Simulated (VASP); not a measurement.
# TaN: elastic constants with LDA

Crystal: TaN.

```
Ta N
1.0
     0.00000    2.13710    2.13710
     2.13710    0.00000    2.13710
     2.13710    2.13710    0.00000
Ta N
1 1
Direct
  0.50000 0.50000 0.50000
  0.00000 0.00000 0.00000
```

| Quantity | Value |
| --- | --- |
| Program | VASP 6.6.1 |
| Task | elastic constants |
| Functional | LDA |
| Potentials or basis | VASP PAW LDA potentials, release 64 (Ta_pv, N) |
| Cutoff | 600 eV |
| k mesh | 16 × 16 × 16 |
| Occupations | fermi-dirac, width 0.15 eV |
| Spin | no spin polarisation |
| Dipole correction | no |
| Ions in elastic constants | relaxed |
| Further INCAR settings | ALGO = Normal; EDIFF = 1e-08; IBRION = 6; POTIM = 0.015; NSW = 1; ISIF = 3 |

```yaml
Elastic_constants_C11_C12_C44: 1058, 189, 71 GPa
Voigt_bulk_modulus: 479 GPa
Highest_phonon_frequency_at_Γ: 495 cm⁻¹
```

Phonon frequencies in cm⁻¹ (negative: imaginary):
```csv
q point,frequencies
"(0.000, 0.000, 0.000)",0 0 0 495 495 495
```

Elastic tensor in Voigt notation (GPa, in the Cartesian axes of the cell as first typed):
```
1058  189  189    0    0    0
 189 1058  189    0    0    0
 189  189 1058    0    0    0
   0    0    0   71    0    0
   0    0    0    0   71    0
   0    0    0    0    0   71
```

Clamped-ion elastic tensor (GPa):
```
1058  189  189    0    0    0
 189 1058  189    0    0    0
 189  189 1058    0    0    0
   0    0    0   71    0    0
   0    0    0    0   71    0
   0    0    0    0    0   71
```

It took 36 min on 1 thread of Oxide Virtual Turin-like Processor (shared host), peak memory 0.6 GiB.

Pressure term: the cell is under a pressure of 24.5 GPa, the mean of the first three numbers on OUTCAR's first "in kB" line. With IBRION = 6, VASP's tables follow a convention in which the nine constants of the upper-left block (C11, C12, …, C33) lack the cell's pressure, while stability, moduli and sound speeds follow from the slopes of stress against strain, which include it. So 24.5 GPa was added to those nine, and the others, such as C44, are unchanged. That makes C11 1058 GPa in place of 1034, and the Voigt bulk modulus 479 GPa in place of 455.

Caveat: the cell is under stress, which shifts elastic constants.

Follow-up:

The output of the VASP run above holds a warning:

```
Your highest band is occupied at some k-points! Unless you are
performing a calculation for an insulator or semiconductor, without
unoccupied bands, you have included TOO FEW BANDS!! Please increase
the parameter NBANDS in file INCAR to ensure that the highest band
is unoccupied at all k-points. It is always recommended to include
a few unoccupied bands to accelerate the convergence of
molecular-dynamics runs (even for insulators or semiconductors),
since the presence of unoccupied bands improves wavefunction
prediction and helps to suppress 'band-crossings'.
```

With 12 bands the highest one wasn't always empty. A run without an empty band can't tell whether further states should be occupied, and if they should, its results are off.

So the calculation was run again with this line in the INCAR, and nothing else changed:

```
NBANDS = 18
```

The warning no longer appears.

|  | first run | second run |
| --- | --- | --- |
| highest mode of the calculated cell (cm⁻¹) | 495 | 495 |

Here the values hardly move, which could only be known by checking.

Both runs used VASP 6.6.1, the later one in a build with local bug fixes. The second took 16 min on one core of an Intel Xeon 6975P-C, on a shared host.

The calculation was launched with:

```sh
cat potpaw_LDA.64/Ta_pv/POTCAR potpaw_LDA.64/N/POTCAR > POTCAR
mpirun -np 1 vasp_std > vasp.out
```
